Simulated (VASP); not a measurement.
Write the native input for VASP 6.6.1 that does the following.

```
Task                   : single point
Functional             : r2SCAN
Dispersion             : D3(BJ)
Potentials or basis    : VASP PAW PBE potentials, release 64 (Mn_pv, O, Li_sv)
Cutoff                 : 520 eV
k mesh                 : 2 × 2 × 2
Occupations            : fermi-dirac, width 0.05 eV
Spin                   : collinear spin, ferromagnetic start
Starting moments       : [4.04, 4.04, 4.2, 4.04, 4.2, 4.04, 4.2, 4.2, 0.28, 0.28, 0.23, 0.28, 0.23, 0.28, 0.23, 0.23, 0.0] μB
Dipole correction      : no
Further INCAR settings : LREAL = Auto; ALGO = Normal; EDIFF = 1e-07; NBANDS = 96
```

The system is LiMn8O8 (a cell with a defect).

```xyz
17
Lattice="0.0000 4.4169 4.4169 4.4169 0.0000 4.4169 4.4169 4.4169 0.0000" Properties=species:S:1:pos:R:3 pbc="T T T"
Mn   -0.0470   -0.3729    0.1620
Mn    2.4515    2.0988    0.3111
Mn    2.0585   -0.1607    2.4201
Mn    4.3520    2.2530    2.1343
Mn    0.0422    2.2318    2.1178
Mn    2.3416    4.4116    2.1865
Mn    2.1954    2.2041    4.4541
Mn    4.4366    4.3562    4.5166
O     2.1446    2.1624    2.2196
O     4.4711    4.4270    2.2949
O     4.5033    2.3971    4.3723
O     6.7308    4.1038    4.4007
O     2.2295    4.5151    4.5009
O     4.7056    6.3373    4.3373
O     4.6477    4.2689    6.9337
O     6.6443    6.7243    6.7253
Li    5.6702    5.8435    7.8382
```

The input as run:

POSCAR

```
LiMn8O8
1.0
    0.0000000000      4.4169000000      4.4169000000
    4.4169000000      0.0000000000      4.4169000000
    4.4169000000      4.4169000000      0.0000000000
Mn O Li
8 8 1
Direct
   -0.0185537368      0.0552310444     -0.0658719917
   -0.0047091852      0.0751432000      0.4798840816
    0.0227421948      0.5251760284     -0.0591251783
    0.0039960153      0.4792161924      0.5060902443
    0.4876044284     -0.0081278725      0.0176820847
    0.4818424687      0.0131879825      0.5169575947
    0.5051959519      0.5032262447     -0.0061808055
    0.5021847902      0.5203876022      0.4840725396
    0.2532771854      0.2492472096      0.2362969503
    0.2547940864      0.2647784645      0.7474925853
    0.2565260703      0.7333763499      0.2861848808
    0.2007856189      0.7955466504      0.7283275601
    0.7682424325      0.2507754307      0.2539903552
    0.6757001517      0.3062781589      0.7590844257
    0.7420249496      0.8277864566      0.2244673866
    0.7703706219      0.7522583713      0.7520319681
    0.9069143517      0.8676786887      0.4160723584
```

INCAR.step1

```
SYSTEM = LiMn8O8
PREC = Accurate
ENCUT = 520
ISMEAR = -1
SIGMA = 0.05
LREAL = Auto
LASPH = .True.
NELM = 150
ISPIN = 2
MAGMOM = 4.04 4.04 4.2 4.04 4.2 4.04 4.2 4.2 0.28 0.28 0.23 0.28 0.23 0.28 0.23 0.23 0
LMAXMIX = 4
NBANDS = 96
GGA = PE
ALGO = Normal
EDIFF = 1E-4
LWAVE = .True.
LCHARG = .False.
```

INCAR.step2

```
SYSTEM = LiMn8O8
PREC = Accurate
ENCUT = 520
EDIFF = 1E-7
ISMEAR = -1
SIGMA = 0.05
LREAL = Auto
LASPH = .True.
NELM = 150
ALGO = Normal
ISIF = 2
LWAVE = .False.
LCHARG = .True.
ISPIN = 2
MAGMOM = 4.04 4.04 4.2 4.04 4.2 4.04 4.2 4.2 0.28 0.28 0.23 0.28 0.23 0.28 0.23 0.23 0
LORBIT = 11
LMAXMIX = 4
METAGGA = R2SCAN
LMIXTAU = .True.
IVDW = 12
VDW_S6 = 1.0
VDW_S8 = 0.78981345
VDW_A1 = 0.49484001
VDW_A2 = 5.73083694
LELF = .True.
LVHAR = .True.
NBANDS = 96
ISTART = 1
```

KPOINTS

```
regular mesh
0
Gamma
  2 2 2
  0 0 0
```

Potentials or basis: VASP PAW PBE potentials, release 64 (Mn_pv, O, Li_sv).

The run is started by

```sh
$ cat potpaw_PBE.64/Mn_pv/POTCAR potpaw_PBE.64/O/POTCAR potpaw_PBE.64/Li_sv/POTCAR > POTCAR
$ cp INCAR.step1 INCAR
$ mpirun -np 1 vasp_std > vasp.out
$ cp INCAR.step2 INCAR
$ mpirun -np 1 vasp_std > vasp.out
```

It gave:

```json
{
  "Largest force": "3.170 eV/Å",
  "Net moment": "37.00 μB per cell",
  "Site moments": "Mn +4.29, +3.32, +4.41, +4.23, +4.48, +4.34, +4.38 (equal values listed once); O +0.17, +0.24, +0.19, +0.18, +0.23, +0.22, +0.20 (equal values listed once); Li +0.03 μB",
  "Valence electrons inside the program's atomic spheres": "Mn 11.50, 11.67, 11.49, 11.53, 11.41, 11.43, 11.40, 11.46; O 5.05, 5.07, 5.06, 5.03, 5.08 (equal values listed once); Li 2.17",
  "Dispersion energy per atom": "-0.102 eV"
}
```

Caveat: the k points lie up to 0.62 Å⁻¹ apart; the highest band isn't always empty, so the run may have too few bands; atoms lie so close that the PAW spheres overlap strongly, which falsifies energies and pressures; the PAW data sets were made with another functional, which shifts forces and pressure a little; only a ferromagnetic start was run, and an antiferromagnetic order may lie lower in energy.

Wall time 110 min on 1 thread of AMD EPYC 7R13 (shared host), peak memory 0.56 GiB.

Checking the settings:

There is a warning in the output of the VASP run above:

```
Your highest band is occupied at some k-points! Unless you are
performing a calculation for an insulator or semiconductor, without
unoccupied bands, you have included TOO FEW BANDS!! Please increase
the parameter NBANDS in file INCAR to ensure that the highest band
is unoccupied at all k-points. It is always recommended to include
a few unoccupied bands to accelerate the convergence of
molecular-dynamics runs (even for insulators or semiconductors),
since the presence of unoccupied bands improves wavefunction
prediction and helps to suppress 'band-crossings'.
```

With 96 bands the highest one wasn't always empty. A run without an empty band can't tell whether further states should be occupied, and if they should, its results are off.

So the calculation was run again with this line in the INCAR, and nothing else changed:

```
NBANDS = 135
```

The warning no longer appears.

|  | first run | second run |
| --- | --- | --- |
| energy per atom, σ → 0 (eV) | -11.4454 | -11.4862 |
| pressure (GPa) | 13.87 | 17.42 |
| size of the cell's net moment (μB) | 37.00 | 38.55 |
| largest force on an atom (eV/Å) | 3.170 | 2.710 |

With the change the net moment rises by 1.55 μB and the energy per atom falls by 0.0408 eV. As far as this setting goes, the second run's values are the better ones. The other settings and the input cell are as before, and weren't tested.

Both runs used VASP 6.6.1, the later one in a build with local bug fixes that don't change this comparison. The second took 36 min on one core of an Intel Xeon 6975P-C, on a shared host.
